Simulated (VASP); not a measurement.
# BiB2As (P-4m2) in VASP: further runs

Aim: see how the results for BiB2As move with the level of theory and the settings. Levels: PBE, LDA. Tasks: G0W0 quasiparticle levels.

Program: VASP 6.6.1. These are calculated values, not measurements. Logs are shortened: lines on timing, memory, paths and dates and some standing lists are left out, and cuts for length are marked.

### Step 1. The cell of the first run

The structure is tetragonal, space group P-4m2 (No. 115). The conventional cell has a = 3.614 Å, b = 3.614 Å, c = 5.173 Å, α = 90.00°, β = 90.00°, γ = 90.00°. Within 2.8 Å of As (site symmetry -4m2) lie 4 B at 2.13 Å. Within 2.8 Å of B (site symmetry 2mm) lie 2 As at 2.13 Å and 2 Bi at 2.32 Å. Bi (site symmetry -4m2) has 4 B at 2.32 Å within 3.1 Å.

### Step 2. G0W0 quasiparticle levels, PBE

POSCAR

```
BiB2As
1.0
    3.6143511492      0.0000000000      0.0000000000
    0.0000000000      3.6143511492      0.0000000000
    0.0000000000      0.0000000000      5.1733838360
As B Bi
1 2 1
Direct
    0.0000000000      0.0000000000      0.0000000000
    0.0000000000      0.5000000000      0.7807602850
    0.5000000000      0.0000000000      0.2192397150
    0.5000000000      0.5000000000      0.5000000000
```

INCAR.step1

```
PREC     = Accurate       # precision mode
ENCUT    = 500            # plane-wave cutoff, eV
EDIFF    = 1E-8           # SCF threshold, eV
ISMEAR   = 0              # smearing method
SIGMA    = 0.01           # smearing width, eV
LREAL    = False          # projectors in reciprocal space
LASPH    = True           # aspherical terms in the spheres
NELM     = 100            # most SCF steps
ALGO     = Normal         # electronic algorithm
LWAVE    = True           # write WAVECAR
LCHARG   = False          # write CHGCAR
GGA      = PE             # functional
```

INCAR.step2

```
PREC     = Accurate       # precision mode
ENCUT    = 500            # plane-wave cutoff, eV
EDIFF    = 1E-8           # SCF threshold, eV
ISMEAR   = 0              # smearing method
SIGMA    = 0.01           # smearing width, eV
LREAL    = False          # projectors in reciprocal space
LASPH    = True           # aspherical terms in the spheres
NELM     = 1              # most SCF steps
ALGO     = Exact          # electronic algorithm
LWAVE    = True           # write WAVECAR
LCHARG   = False          # write CHGCAR
GGA      = PE             # functional
NBANDS   = 268            # bands
LOPTICS  = True           # frequency-dependent dielectric function
ISTART   = 1
```

INCAR.step3

```
PREC     = Accurate       # precision mode
ENCUT    = 500            # plane-wave cutoff, eV
EDIFF    = 1E-8           # SCF threshold, eV
ISMEAR   = 0              # smearing method
SIGMA    = 0.01           # smearing width, eV
LREAL    = False          # projectors in reciprocal space
LASPH    = True           # aspherical terms in the spheres
ALGO     = EVGW0          # electronic algorithm
LWAVE    = False          # write WAVECAR
LCHARG   = False          # write CHGCAR
GGA      = PE             # functional
NELMGW   = 1            
NBANDS   = 268            # bands
ENCUTGW  = 140.0          # cutoff of the response function
NOMEGA   = 48             # frequency points
PRECFOCK = Fast         
ISTART   = 1            
NBANDSGW = 22
```

KPOINTS

```
regular mesh
0
Gamma
  4 4 4
```

Potentials or basis: VASP PAW PBE potentials, release 64 (As_GW, B_GW, Bi_d_GW).

Launch:

```
cat potpaw_PBE.64/As_GW/POTCAR potpaw_PBE.64/B_GW/POTCAR potpaw_PBE.64/Bi_d_GW/POTCAR > POTCAR
cp INCAR.step1 INCAR
mpirun -np 1 vasp_std > vasp.out
cp INCAR.step2 INCAR
mpirun -np 1 vasp_std > vasp.out
cp INCAR.step3 INCAR
mpirun -np 1 vasp_std > vasp.out
```

OUTCAR:

```text
PREC = Accurate
   ENCUT = 500
   EDIFF = 1E-8
   ISMEAR = 0
   LREAL = False
   LASPH = True
   GGA = PE
   NELMGW = 1
   ENCUTGW = 140.0
   PRECFOCK = Fast
   ISTART = 1

 ion  position               nearest neighbor table
   1  0.000  0.000  0.000-   2 2.13   3 2.13   2 2.13   3 2.13
   2  0.000  0.500  0.781-   1 2.13   1 2.13   4 2.32   4 2.32
   3  0.500  0.000  0.219-   1 2.13   1 2.13   4 2.32   4 2.32
   4  0.500  0.500  0.500-   2 2.32   3 2.32   3 2.32   2 2.32

  LATTYP: Found a simple tetragonal cell.
 ALAT       =     3.6143511492
 C/A-ratio  =     1.4313451080

  Lattice vectors:

 A1 = (   3.6143511492,   0.0000000000,   0.0000000000)
 A2 = (   0.0000000000,   3.6143511492,   0.0000000000)
 A3 = (   0.0000000000,   0.0000000000,   5.1733838360)

Analysis of symmetry for initial positions (statically):
=====================================================================
 Subroutine PRICEL returns:
 Original cell was already a primitive cell.

 Routine SETGRP: Setting up the symmetry group for a
 simple tetragonal supercell.

 Subroutine GETGRP returns: Found  8 space group operations
 (whereof  8 operations were pure point group operations)
 out of a pool of 16 trial point group operations.

The static configuration has the point symmetry D_2d.

Analysis of symmetry for dynamics (positions and initial velocities):
=====================================================================
 Subroutine PRICEL returns:
 Original cell was already a primitive cell.

 Routine SETGRP: Setting up the symmetry group for a
 simple tetragonal supercell.

 Subroutine GETGRP returns: Found  8 space group operations
 (whereof  8 operations were pure point group operations)
 out of a pool of 16 trial point group operations.

The dynamic configuration has the point symmetry D_2d.

 Subroutine INISYM returns: Found  8 space group operations
 (whereof  8 operations are pure point group operations),
 and found     1 'primitive' translations

----------------------------------------------------------------------------------------

                                     Primitive cell

  volume of cell :      67.5827

  direct lattice vectors                    reciprocal lattice vectors
     3.614351149  0.000000000  0.000000000     0.276674833  0.000000000  0.000000000
     0.000000000  3.614351149  0.000000000     0.000000000  0.276674833  0.000000000
     0.000000000  0.000000000  5.173383836     0.000000000  0.000000000  0.193297082

  length of vectors
     3.614351149  3.614351149  5.173383836     0.276674833  0.276674833  0.193297082

  position of ions in fractional coordinates (direct lattice)
     0.000000000  0.000000000  0.000000000
     0.000000000  0.500000000  0.780760285
     0.500000000  0.000000000  0.219239715
     0.500000000  0.500000000  0.500000000

  ion indices of the primitive-cell ions
   primitive index   ion index
                 1           1
                 2           2
                 3           3
                 4           4

----------------------------------------------------------------------------------------

 KPOINTS: regular mesh

Automatic generation of k-mesh.
 Grid dimensions read from file:
 generate k-points for:    4    4    4

 Generating k-lattice:

  Cartesian coordinates                     Fractional coordinates (reciprocal lattice)
     0.069168708  0.000000000  0.000000000     0.250000000  0.000000000  0.000000000
     0.000000000  0.069168708  0.000000000     0.000000000  0.250000000  0.000000000
     0.000000000  0.000000000  0.048324271     0.000000000  0.000000000  0.250000000

  Length of vectors
     0.069168708  0.069168708  0.048324271

  Shift w.r.t. Gamma in fractional coordinates (k-lattice)
     0.000000000  0.000000000  0.000000000

 Subroutine IBZKPT returns following result:
 ===========================================

 Found     18 irreducible k-points:

 Following reciprocal coordinates:
            Coordinates               Weight
  0.000000  0.000000  0.000000      1.000000
  0.250000  0.000000  0.000000      4.000000
  0.500000  0.000000  0.000000      2.000000
  0.250000  0.250000  0.000000      4.000000
  0.500000  0.250000  0.000000      4.000000
  0.500000  0.500000  0.000000      1.000000
[... 10 lines left out ...]
  0.500000  0.250000  0.500000      4.000000
  0.500000  0.500000  0.500000      1.000000
   k-points           NKPTS =     18   k-points in BZ     NKDIM =     64   number of bands    NBANDS=    268
   number of dos      NEDOS =    301   number of ions     NIONS =      4
   total plane-waves  NPLWV =  31360
   dimension x,y,z NGX =    28 NGY =   28 NGZ =   40
   dimension x,y,z NGXF=    56 NGYF=   56 NGZF=   80
   ions per type =               1   2   1
   NGX,Y,Z   is equivalent  to a cutoff of  12.88, 12.88, 12.85 a.u.
   NGXF,Y,Z  is equivalent  to a cutoff of  25.76, 25.76, 25.71 a.u.
 SYSTEM =  unknown system
   PREC   = accura    normal or accurate (medium, high low for compatibility)
   ISTART =      1    job   : 0-new  1-cont  2-samecut
   ICHARG =      0    charge: 1-file 2-atom 10-const
   ISPIN  =      1    spin polarized calculation?
   LNONCOLLINEAR =      F non collinear calculations
   LSORBIT =      F    spin-orbit coupling
   LASPH  =      T    aspherical Exc in radial PAW
   ENCUT  =  500.0 eV  36.75 Ry    6.06 a.u.   6.59  6.59  9.43*2*pi/ulx,y,z
   NELM   =     60;   NELMIN=  2; NELMDL=  0     # of ELM steps
   EDIFF  = 0.1E-07   stopping-criterion for ELM
   LREAL  =      F    real-space projection
   EDIFFG = 0.1E-06   stopping-criterion for IOM
   NSW    =      0    number of steps for IOM
   IBRION =     -1    ionic relax: 0-MD 1-quasi-New 2-CG
   NFREE  =      0    steps in history (QN), initial steepest desc. (CG)
   ISIF   =      0    stress and relaxation
   ISYM   =      3    0-nonsym 1-usesym 2-fastsym
   POTIM  = 0.5000    time-step for ionic-motion
   TEBEG  =    0.0;   TEEND  =   0.0 temperature during run
   PSTRESS=    0.0 pullay stress
   NELECT =      28.0000    total number of electrons
   NUPDOWN=      -1.0000    fix difference up-down
   EMIN   =  10.00;   EMAX   =-10.00  energy-range for DOS
   EFERMI =   0.00;   METHOD = LEGACY
   ISMEAR =     0;   SIGMA  =   0.01  broadening in eV -4-tet -1-fermi 0-gaus
   EFERMI_NEDOS =   21; number of points for ismear=-14 and -15
   IALGO  =     38    algorithm
   IMIX   =      4    mixing-type and parameters
     AMIX     =   0.40;   BMIX     =  1.00
     AMIX_MAG =   1.60;   BMIX_MAG =  1.00
  volume/ion in A,a.u.               =      16.90       114.02
  Fermi-wavevector in a.u.,A,eV,Ry     =   1.220438  2.306293 20.265454  1.489469
  Thomas-Fermi vector in A             =   2.355655
   LORBIT       =      0    0 simple, 1 ext, 2 COOP (PROOUT), +10 PAW based schemes
   GGA     = PE    functional components
   LHFCALC =     T    Hartree Fock is set to
   PRECFOCK=fast      Normal, Fast or Accurate (Low or Medium for compatibility)
   ENCUT4O =  -1.0   cutoff for four orbital integrals eV
   NKREDX  =     1    reduce k-point grid by
   NKREDY  =     1    reduce k-point grid by
   NKREDZ  =     1    reduce k-point grid by
   AEXX    =    1.0000 exact exchange contribution
   HFSCREEN=    0.0000 screening length (either q_TF or 0.3 A-1)
   HFSCREENC=   0.0000 screening length for correlation (either q_TF or 0.3 A-1)
   ENCUTFOCK=  -1.0 apply spherical cutoff to Coloumb kernel
   IVDW    =     0    specifies the selected vdW correction
   LEPSILON=     F    determine dielectric tensor
   LRPA    =     F    only Hartree local field effects (RPA)
   LRPAFORCE           =     F    calculate RPA forces
   ENCUTGW             = 140.0    cutoff for response function in eV
   ENCUTGWSOFT         = 112.0    soft cutoff for Coulomb kernel in GW response function in eV
   ENCUTLF             =  -1.0    cutoff for local field effects
   NELMGW              =     1    number of iterations in solving QP/BSE equation
   NELMHF              =     1    number of iterations in the inner HF iteration
   NKREDLFX            =     1    NKREDLFY  =   1   NKREDLFZ  =   1
 non-spin polarized calculation
 Gauss-broadening in eV      SIGMA  =   0.01
  energy-cutoff  :      500.00
  volume of cell :       67.58
 maximum number of plane-waves:      1731
 NGX is ok and might be reduce to    28
  NGX = 16; NGY = 16; NGZ = 24
   NGX = 13   NGY = 13   NGZ = 19
 maximum number of plane-waves:       266
 NGX is ok and might be reduce to    14

 QP shifts <psi_nk| G(iteration)W_0 |psi_nk>: iteration 1
 for sc-GW calculations column KS-energies equals QP-energies in previous step
 and V_xc(KS)=  KS-energies - (<T + V_ion + V_H > + <T+V_H+V_ion>^1  + <V_x>^1)

 k-point   1 :       0.0000    0.0000    0.0000
  band No.  KS-energies  QP-energies   sigma(KS)   V_xc(KS)     V^pw_x(r,r')   Z            occupation Imag(sigma)

      1    -148.1251    -161.8350     -30.4257     -13.1191     -38.0408       0.7922       2.0000       1.6348
      2     -17.7873     -20.8526     -21.9120     -18.0917     -26.9778       0.8024       2.0000       1.2307
      3     -17.6523     -20.7377     -22.0287     -18.2036     -27.0679       0.8066       2.0000       1.2071
      4     -17.6523     -20.7377     -22.0287     -18.2036     -27.0679       0.8066       2.0000       1.2071
      5     -17.6354     -20.6721     -21.9411     -18.1445     -26.9454       0.7999       2.0000       1.1626
      6     -17.5912     -20.6548     -22.0252     -18.2188     -27.0046       0.8048       2.0000       1.1476
[... 14 lines left out ...]
     21      12.5482      13.1687      -8.2750      -9.0141      -3.5012       0.8396       0.0000      -0.9297
     22      14.6996      15.7925     -10.3850     -11.7212      -4.5578       0.8179       0.0000      -1.3945

 k-point   2 :       0.2500    0.0000    0.0000
  band No.  KS-energies  QP-energies   sigma(KS)   V_xc(KS)     V^pw_x(r,r')   Z            occupation Imag(sigma)

      1    -148.1251    -161.8678     -30.4256     -13.1190     -38.0408       0.7941       2.0000       1.6348
      2     -17.7452     -20.8147     -21.9432     -18.1232     -26.9977       0.8035       2.0000       1.2201
      3     -17.6778     -20.7539     -21.9968     -18.1752     -27.0471       0.8049       2.0000       1.2162
      4     -17.6501     -20.7386     -22.0316     -18.2061     -27.0699       0.8073       2.0000       1.2062
      5     -17.6123     -20.6549     -21.9690     -18.1705     -26.9698       0.8010       2.0000       1.1603
      6     -17.6081     -20.6685     -22.0068     -18.2008     -26.9907       0.8041       2.0000       1.1518
[... 14 lines left out ...]
     21      12.9477      13.8533     -10.1840     -11.2859      -5.0301       0.8219       0.0000      -1.0840
     22      13.7278      14.7104     -10.5479     -11.7468      -5.1366       0.8195       0.0000      -1.2125
[... 388 lines left out ...]
     21      12.4615      13.3830     -10.0945     -11.2251      -4.8276       0.8151       0.0000      -1.1041
     22      13.9859      14.9598     -10.8902     -12.0694      -5.6503       0.8259       0.0000      -1.1664

 k-point  18 :       0.5000    0.5000    0.5000
  band No.  KS-energies  QP-energies   sigma(KS)   V_xc(KS)     V^pw_x(r,r')   Z            occupation Imag(sigma)

      1    -148.1250    -161.8684     -30.4253     -13.1189     -38.0407       0.7941       2.0000       1.6345
      2     -17.6990     -20.7650     -21.9737     -18.1558     -27.0369       0.8031       2.0000       1.2258
      3     -17.6990     -20.7650     -21.9737     -18.1558     -27.0369       0.8031       2.0000       1.2258
      4     -17.6663     -20.7138     -21.9375     -18.1328     -26.9372       0.8010       2.0000       1.1699
      5     -17.5822     -20.6690     -22.0945     -18.2696     -27.1006       0.8070       2.0000       1.1795
      6     -17.5700     -20.6329     -22.0070     -18.2079     -26.9999       0.8062       2.0000       1.1561
[... 14 lines left out ...]
     21      11.1267      11.5714      -8.7479      -9.2789      -4.4833       0.8374       0.0000      -0.7916
     22      11.9466      12.4832      -9.8165     -10.4555      -5.4445       0.8398       0.0000      -0.8216
```

Run time: 57 min. Hardware: 1 thread of Intel Xeon 8259CL, shared host; peak memory 1.4 GiB.

Results:

```yaml
Quasiparticle_gap: 1.21 eV
Least_direct_quasiparticle_gap: 1.64 eV
Band_gap_of_the_starting_levels_on_the_mesh: 0.34 eV
Least_direct_gap_of_the_starting_levels_on_the_mesh: 0.79 eV
```

Caveat: the k points lie up to 0.43 Å⁻¹ apart; screening cutoff and mesh are small and nothing is extrapolated, so the quasiparticle values aren't converged; spin-orbit coupling is left out, which moves the levels of the heavy elements.

(Continued in part 2 of 2.)

A closer look at the VASP input:

There is a warning in the output of one of the VASP runs behind these results (BiB2As, GW on PBE, 4×4×4 mesh):

```
Automatic setting of frequency mesh for GW failed. Frequency mesh
properly not suitable for determining QP energies. Consider
increasing number of kpoints.
```

The frequency grid, with NOMEGA = 48 and OMEGAMAX left to VASP, is too coarse for a Kohn–Sham gap of 0.34 eV. The warning speaks of k-points, but it appears when OMEGAMAX/NOMEGA is more than about half the Kohn–Sham gap, and a denser frequency grid ends it on the same k mesh.

The run was repeated with these lines in the INCAR, all else as before:

```
NOMEGA = 192
OMEGAMAX = 30
```

The warning no longer appears. A third run, with NOMEGA = 288, tests whether that is enough.

|  | first run | second run | third run |
| --- | --- | --- | --- |
| quasiparticle gap (eV) | 1.21 | 0.73 | 0.73 |
| least direct quasiparticle gap (eV) | 1.64 | 1.14 | 1.13 |

The coarse grid made the gap 0.48 eV too wide. Refining further doesn't move it, so about 0.73 eV is the value to keep from these settings. The k mesh, the bands and the response cutoff are unchanged, so this says nothing about their convergence.

All runs used VASP 6.6.1, the later ones in a build with local bug fixes that don't change this comparison. The second took 48 min on one core of an Intel Xeon Platinum 8375C, on a shared host.
